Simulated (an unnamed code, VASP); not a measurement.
# Cross-check of SnSe2 between VASP and the unnamed code

Aim: how closely do two programs agree when they are given the same cell, functional and k mesh? The cell is taken from a series of runs on this material, whose earlier steps may have relaxed, scaled, displaced or heated it; both programs get it as it stands.

Method: plane waves, with VASP 6.6.1 beside it; PBE, in the unnamed code.

**1. Set-up**

The cell holds 3 atoms: 1 Sn and 2 Se. Its edges and angles: a = 3.870 Å, b = 3.870 Å, c = 30.460 Å, α = 90.0°, β = 90.0°, γ = 120.0°. Vacuum lies along c.

**2. The unnamed code: zone-centre phonons, PBE**

The unnamed code runs on its PAW soft_1 files.

Second derivatives magnify differences that forces hide, and they need a tight electronic threshold.

input.yaml reads:

```yaml
crystal:
  lattice:
    - [3.8700787889, 0.0, 0.0]
    - [-1.9350393945, 3.3515865458, 0.0]
    - [0.0, 0.0, 30.46]
  atoms:
    - { symbol: Sn, position: [0.3333333333, 0.6666666667, 0.3282994091] }
    - { symbol: Se, position: [0.6666666667, 0.3333333333, 0.384716437] }
    - { symbol: Se, position: [0.6666666667, 0.3333333333, 0.2718823811] }
  periodic: [true, true, false]
kpoints:
  mp_grid: { grid: [12, 12, 1] }
hamiltonian:
  xc: pbe
  pseudopotentials: { kind: paw, paw: { folder: soft_1 } }
scf:
  occupations: { method: gaussian, width: 0.1 }
output:
  eigenvalues: true
phonons:
  method: dfpt
```

Command:

```sh
$ dft run input.yaml --threads 4 --pin off --max-ram 16384MiB --backend cpu --events-out ev --progress --plain --runs-dir out
```

Numbers of over 12 decimals in the logs are rounded to 6 here.

What it wrote:

```text
Warning: crystal.symmetry: narrowed to the stabiliser of the run's FFT grids — unitary ops 12 → 6. A phonons.method: dfpt run fills in the rows of the dynamical matrix that it does not solve by its symmetry operations, which is exact only for operations that map its FFT grids onto themselves: filled in by any other, the frequencies could depend on the order in which like atoms are typed, or, by more than the grids' own error, on where the crystal sits among the grids' points. Excluded: 6 operations. The run can therefore solve more perturbations, solve them on more k-points, or both, and cost more. [rest of the remark cut]
Engine: dft, aarch64-unknown-linux-gnu
Pseudopotentials: kind: paw
Pseudopotential: Sn, paw, valence charge 14, recommended cutoff 420 eV (normal), soft_1/Sn.paw
Pseudopotential: Se, paw, valence charge 16, recommended cutoff 420 eV (normal), soft_1/Se.paw
Functional definition: PBE
  parameter kappa = 0.804
  parameter beta = 0.066725
  exchange = pbe_x(kappa = kappa, mu = beta*pi^2/3)
  correlation = pbe_c(beta = beta)
Crystal: 3 atoms, lattice volume = 395.094 Å³
Basis set: ecut = 420 eV, 7745 PW (Γ), exchange–correlation on 54×54×432 points (8 copies of the dense FFT grid, shifted against one another)
Bands: 28, of which v1, the nominal top of the filled ones, is band 23 counted from 1 (22 counted from 0)
Symmetry: 12 space group operations
k-points: 43 of 144 (irreducible under 2 space group operations, time reversal used)
Non-local potential: Sn, projectors of the file, l = 0: 2, l = 1: 2, l = 2: 2, l = 3: 1
Non-local potential: Se, projectors of the file, l = 0: 2, l = 1: 2, l = 2: 3, l = 3: 1
PAW form: soft (Blöchl's): semilocal exchange-correlation on the pseudo side does not see the compensation charge
PAW one-centre angular grid: Sn, 590 points (default); XC on 64 Gauss nodes
PAW one-centre angular grid: Se, 590 points (default); XC on 64 Gauss nodes
Initial density: superposition of atomic densities (neutral atoms: chi_scale 0, normalization atom)
Initial wavefunctions: pseudopotential atomic-orbital guess
Functional: x = pbe(κ = 0.804, μ = 0.219515), c = pbe(β = 0.066725)
iter 1 solved again at ethr=3.09e-3 eV; its pass at ethr=3.10e-3 eV (dr2=1.42e0 eV) is discarded
SCF iter   1: F=—  HF=-16963.057360 eV  |F-HF|=—  |Δ(HF+E_count)|=         —  Δρ=1.37e-2  dr2=1.44e0  ethr=3.09e-3  ⟨swp⟩=1.0  Hψ=9318  notcnv=0
preconditioner: auto → Resta (q_TF=auto, 1.906 Å⁻¹)  ε∞=1.6  [insulator: Δε(μ)=0.433 eV  Ē_g=9.379 eV  σ=0.100 eV  W_gap=1.00  n_scr=36 (ndim 8)  ℏωp=7.5 eV  f_vac=0.763  D(μ)=0.00/eV (n_scr^D=0)  ε∞_Penn≈1.6  vacuum switching on, ρ_ref=6.4e-3 e/Å³]
SCF iter   2: F=—  HF=-16962.708333 eV  |F-HF|=—  |Δ(HF+E_count)|=   3.49e-1  Δρ=5.92e-3  dr2=2.16e-1  ethr=3.09e-3  ⟨swp⟩=4.5  Hψ=2324  notcnv=0
preconditioner: auto → LDOS  [metal: Δε(μ)=0.052 eV  Ē_g=9.103 eV  σ=0.100 eV  W_gap=0.29  n_scr=36 (ndim 8)  ℏωp=7.5 eV  f_vac=0.765  D(μ)=0.67/eV (n_scr^D=4)  β→1.0]
SCF iter   3: F=—  HF=-16962.685353 eV  |F-HF|=—  |Δ(HF+E_count)|=   2.30e-2  Δρ=2.54e-3  dr2=8.16e-2  ethr=4.69e-4  ⟨swp⟩=4.2  Hψ=3185  notcnv=0  defer=33
SCF iter   4: F=—  HF=-16962.669461 eV  |F-HF|=—  |Δ(HF+E_count)|=   1.59e-2  Δρ=6.41e-4  dr2=2.91e-3  ethr=1.77e-4  ⟨swp⟩=3.0  Hψ=1862  notcnv=0  defer=33
SCF iter   5: F=—  HF=-16962.668911 eV  |F-HF|=—  |Δ(HF+E_count)|=   5.50e-4  Δρ=1.53e-4  dr2=5.33e-5  ethr=6.32e-6  ⟨swp⟩=3.6  Hψ=2712  notcnv=0  defer=33
SCF iter   6: F=—  HF=-16962.668942 eV  |F-HF|=—  |Δ(HF+E_count)|=   3.17e-5  Δρ=5.47e-5  dr2=6.15e-6  ethr=1.16e-7  ⟨swp⟩=2.5  Hψ=2323  notcnv=0  defer=33
SCF iter   7: F=—  HF=-16962.668953 eV  |F-HF|=—  |Δ(HF+E_count)|=   1.10e-5  Δρ=6.95e-6  dr2=1.56e-7  ethr=1.34e-8  ⟨swp⟩=3.0  Hψ=1809  notcnv=0  defer=33
SCF iter   8: F=—  HF=-16962.668993 eV  |F-HF|=—  |Δ(HF+E_count)|=   3.98e-5  Δρ=1.43e-6  dr2=6.57e-9  ethr=3.39e-10  ⟨swp⟩=3.1  Hψ=2558  notcnv=0  defer=33
SCF iter   9: F=—  HF=-16962.668993 eV  |F-HF|=—  |Δ(HF+E_count)|=   1.11e-8  Δρ=4.69e-7  dr2=8.03e-10  ethr=1.43e-11  ⟨swp⟩=3.1  Hψ=2107  notcnv=0  defer=33
SCF iter  10: F=—  HF=-16962.668993 eV  |F-HF|=—  |Δ(HF+E_count)|=  3.53e-10  Δρ=5.71e-8  dr2=1.11e-11  ethr=1.75e-12  ⟨swp⟩=3.0  Hψ=1896  notcnv=0  defer=33
SCF iter  11: F=-16962.668993 eV  HF=-16962.668993 eV  |F-HF|=0.00e0  |Δ(HF+E_count)|=  2.87e-10  Δρ=9.71e-9  dr2=4.93e-13  ethr=1.00e-12  ⟨swp⟩=18.8  Hψ=8229  notcnv=0
SCF 1 converged in 11 iterations: F = -16962.668993 eV  dr2 = 4.93e-13
  greatest PAW one-centre occupation: 1.000 electrons in one spin orbital (limit 2), on the Se atom at site 1 (counted from 0), in its partial waves of l = 2
DFPT response loops at Γ: preconditioner auto → none (partly filled bands, converged f_vac=0.766); β = 0.50; Broyden in place of MSR1
SCF converged after 11 iterations
Free energy (F): -16962.668993 eV
Harris-Foulkes:  -16962.668993 eV  (|F-HF|=0.00e0)
Internal energy: -16962.666442 eV  (E = F + TS)
E sigma→0 (E₀):  -16962.667718 eV
Entropy (-TS):   -0.002551 eV (-0.850 meV/atom)
Fermi energy:    -5.759377 eV
--- Per-component energies (eV) ---
  E_band       = -1505.179864
  E_kinetic    = 386.614485
  E_local      = -93288.539358  (includes V_loc(G=0)·N_el)
  E_nonlocal   = -563.620860
  E_hartree    = 46460.602016
  E_xc         = -293.624791
  E_vxc        = -257.792712  (∫ρ·V_xc dr)
  E_paw        = -8631.547084  (= ΣΔE_a)
  E_vpaw       = -703.045078  (= ΣTr[D̂ρ^β])
  E_aug_tail   = -0.000431  (compensation charges beyond the density's cutoff)
  E_ewald      = 38967.449580
  E_smearing   = -0.002551  (= −TS)
  E_closure    = 0.000000  (closes the sum)
  Σ components = -16962.668993   (vs F -16962.668993, Δ=0.00e0)
--- Band table (eV; the first three rows and the last of 43) ---
  k-point 0: bands = [... 19 lower, -6.6424, -6.6424, -5.8133, -5.8133, -5.4257, -2.4176, -1.8442, -1.8442, ... 1 higher]
  k-point 1: bands = [... 19 lower, -7.2514, -6.7670, -6.1753, -5.8626, -4.9705, -2.1159, -2.0337, -1.7001, ... 1 higher]
  k-point 2: bands = [... 19 lower, -7.4586, -7.0700, -6.6645, -5.9918, -4.6149, -2.5086, -1.3848 (-1.3848°), -1.3756, ... 1 higher]
  k-point 42: bands = [... 19 lower, -9.1258, -9.0097, -7.3738, -6.1143, -4.8408, -2.8154, -0.9666, -0.4158, ... 1 higher]
  ° read free of the cell's end (the report's vacuum.weakly_bound_levels)
--- Phonons (Γ-DFPT): 6 representative perturbations + reference, on 43 of 144 k-points (Σ response iterations 23) ---
  ASR residual: 9.185e-5 → 0.000e0 eV/Å²; symmetrization residual: 3.123e-5 eV/Å²
  The last average, over the group as it would stand without the narrowing to the FFT grids, took up to 1.234e-5 eV/Å² of the zone centre's force constants
  ASR residual per site (eV/Å²): 9.18e-5 1.77e-5 1.36e-5
  Γ frequencies (cm⁻¹): -92.97 -92.97 0.00 0.00 0.00 122.91 122.91 199.63 221.66
  non-analytic LO–TO correction: not included (Born effective charges unavailable; polar crystals: no LO–TO splitting at Γ)
```

It took 1.7 min on 4 threads of Arm Neoverse V1, shared host; peak memory 1.9 GiB.

In the SCF lines HF is the Harris–Foulkes energy and dr2 the Hartree energy of the density residual, in eV; the loop may stop once dr2 is under the threshold and the program's other checks hold. Hψ counts applications of the Hamiltonian.

(Continued in part 2 of 2.)

[Lines on the potential files, build, host, timing and source positions are cut from VASP's logs without a mark.]

[Logs are printed without paths, hosts, clocks, repeated set-up lines and the standing remarks that a program may print on its own settings, such as how far it seeks lower states.]

[Hosts, paths, dates, database ids (printed as entryN), source tags and the programs' standing remarks are cut or masked in the printed files.]

[VASP runs that did not converge can be left out without a line of their own.]
